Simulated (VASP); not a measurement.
The system is SiB5.

```
CELL_PARAMETERS angstrom
0.00000 2.93621 2.93621
2.93621 0.00000 2.93621
2.93621 2.93621 0.00000
ATOMIC_POSITIONS crystal
Si 0.00000 0.00000 0.00000
B 0.25000 0.25000 0.25000
B 0.12776 0.62408 0.62408
B 0.62408 0.62408 0.62408
B 0.62408 0.62408 0.12776
B 0.62408 0.12776 0.62408
```

The cell was generated, and may not be a known phase.

| Quantity | Value |
| --- | --- |
| Program | VASP 6.6.1 |
| Task | relaxation of cell and atoms |
| Functional | PBE |
| Potentials or basis | VASP PAW PBE potentials, release 64 (Si, B) |
| Cutoff | 500 eV |
| k mesh | 6 × 6 × 6 |
| Occupations | gaussian, width 0.1 eV |
| Spin | no spin polarisation |

At the start: pressure -21.7 GPa; volume 8.44 Å³/atom.

Task: Where does the relaxation end?

Result: Over 6 steps the energy falls by 104.6 meV/atom and the volume is 7.20 Å³/atom (-14.7 %); space group F-43m (No. 216, to 0.1 Å) before and after.

Step by step:
| step | energy change (eV) | largest force (eV/Å) | pressure (GPa) | volume (Å³) |
| --- | --- | --- | --- | --- |
| 1 | 0.0000 | 0.3570 | -21.72 | 50.63 |
| 2 | -0.6172 | 0.1805 | 1.64 | 42.70 |
| 3 | -0.6185 | 0.1947 | 0.37 | 42.98 |
| 4 | -0.6183 | 0.2019 | -0.27 | 43.12 |
| 5 | -0.6244 | 0.1259 | -0.17 | 43.16 |
| 6 | -0.6277 | 0.0057 | 0.11 | 43.21 |

Final structure:
```
Si B
1.0
     0.00000    2.78512    2.78512
     2.78512    0.00000    2.78512
     2.78512    2.78512    0.00000
Si B
1 5
Direct
  0.00000 0.00000 0.00000
  0.25000 0.25000 0.25000
  0.13956 0.62015 0.62015
  0.62015 0.62015 0.62015
  0.62015 0.62015 0.13956
  0.62015 0.13956 0.62015
```

Caveat: the highest band isn't always empty, so the run may have too few bands.

Cost: the PBE cell relaxation behind this (6 atoms in its input) needed 57 s (wall time) on one MPI rank of Intel Xeon 8481C. The command was `mpirun -np 1 vasp_std > vasp.out`. The host was shared with other jobs.

Refining the calculation:

The output of the VASP run above holds a warning:

```
Your highest band is occupied at some k-points! Unless you are
performing a calculation for an insulator or semiconductor, without
unoccupied bands, you have included TOO FEW BANDS!! Please increase
the parameter NBANDS in file INCAR to ensure that the highest band
is unoccupied at all k-points. It is always recommended to include
a few unoccupied bands to accelerate the convergence of
molecular-dynamics runs (even for insulators or semiconductors),
since the presence of unoccupied bands improves wavefunction
prediction and helps to suppress 'band-crossings'.
```

With 13 bands the highest one wasn't always empty. A run without an empty band can't tell whether further states should be occupied, and if they should, its results are off.

The run was repeated with this line in the INCAR, and nothing else changed:

```
NBANDS = 19
```

The warning no longer appears.

|  | first run | second run |
| --- | --- | --- |
| relaxed volume per atom (Å³) | 7.20 | 7.20 |

Here the values hardly move, which could only be known by checking.

Both runs used VASP 6.6.1, the later one in a build with local bug fixes. The second took 39 s on one core of an Intel Xeon 6975P-C, on a shared host.
